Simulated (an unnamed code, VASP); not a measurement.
## One calculation of CsEu3, two programs

```xyz
4
Lattice="0.0000 4.8621 4.8621 4.8621 0.0000 4.8621 4.8621 4.8621 0.0000" Properties=species:S:1:pos:R:3 pbc="T T T"
Eu    4.8621    4.8621    4.8621
Eu    7.2931    7.2931    7.2931
Eu    2.4310    2.4310    2.4310
Cs    0.0000    0.0000    0.0000
```

Alike in both runs: task single point; functional PBE; k mesh 5 × 5 × 5; occupations fermi-dirac, width 0.05 eV; collinear spin.

|  | VASP | unnamed code |
| --- | --- | --- |
| version | VASP 6.6.1 | unnamed code |
| potentials or method | VASP PAW PBE potentials, release 64 (Eu, Cs_sv) | unnamed-code PAW |
| plane-wave cutoff (eV) | 520 | 420 |
| valence electrons in the cell | 60 | 60 |

|  | VASP | unnamed code | unnamed code less VASP |
| --- | --- | --- | --- |
| gap on the k mesh at the Fermi level (eV) | none | none | - |
| pressure (GPa) | -0.7 | -0.6 | +0.13 |
| net moment per atom (μB) | 5.66 | 5.68 | +0.019 |
| size of the moment on the site where the two differ most (μB) | 6.75 | 7.19 | +0.447 |

Site moments also hang on the region over which each program counts them. A gap of «none» marks a metal or a gap that the smearing closes.

Spin-orbit coupling is off throughout. Noted on VASP's run: too few bands were computed for a metal, which may touch its energy and stress.

Cost of the runs:

- unnamed code: 19 s of wall time on 2 threads of an Arm Neoverse V1, started by `dft run input.yaml --threads 2 --pin off --max-ram 5120MiB --backend cpu --events-out ev --progress --plain --runs-dir out`.

Each time is that of a single run on a host shared with other jobs, which can slow it. A time includes anything else that the run computed. The unnamed code was a development build. These times show the scale of the cost.

Follow-up:

The output of the VASP run above holds a warning:

```
Your highest band is occupied at some k-points! Unless you are
performing a calculation for an insulator or semiconductor, without
unoccupied bands, you have included TOO FEW BANDS!! Please increase
the parameter NBANDS in file INCAR to ensure that the highest band
is unoccupied at all k-points. It is always recommended to include
a few unoccupied bands to accelerate the convergence of
molecular-dynamics runs (even for insulators or semiconductors),
since the presence of unoccupied bands improves wavefunction
prediction and helps to suppress 'band-crossings'.
```

With 42 bands the highest one wasn't always empty. A run without an empty band can't tell whether further states should be occupied, and if they should, its results are off.

The run was repeated with this line in the INCAR, all else as before:

```
NBANDS = 59
```

The warning no longer appears.

|  | first run | second run |
| --- | --- | --- |
| size of the cell's net moment (μB) | 22.64 | 22.70 |

With the change the net moment rises by 0.06 μB. As far as this setting goes, the second run's values are the better ones. The other settings and the input cell are as before, and weren't tested.

Both runs used VASP 6.6.1, the later one in a build with local bug fixes that don't change this comparison.
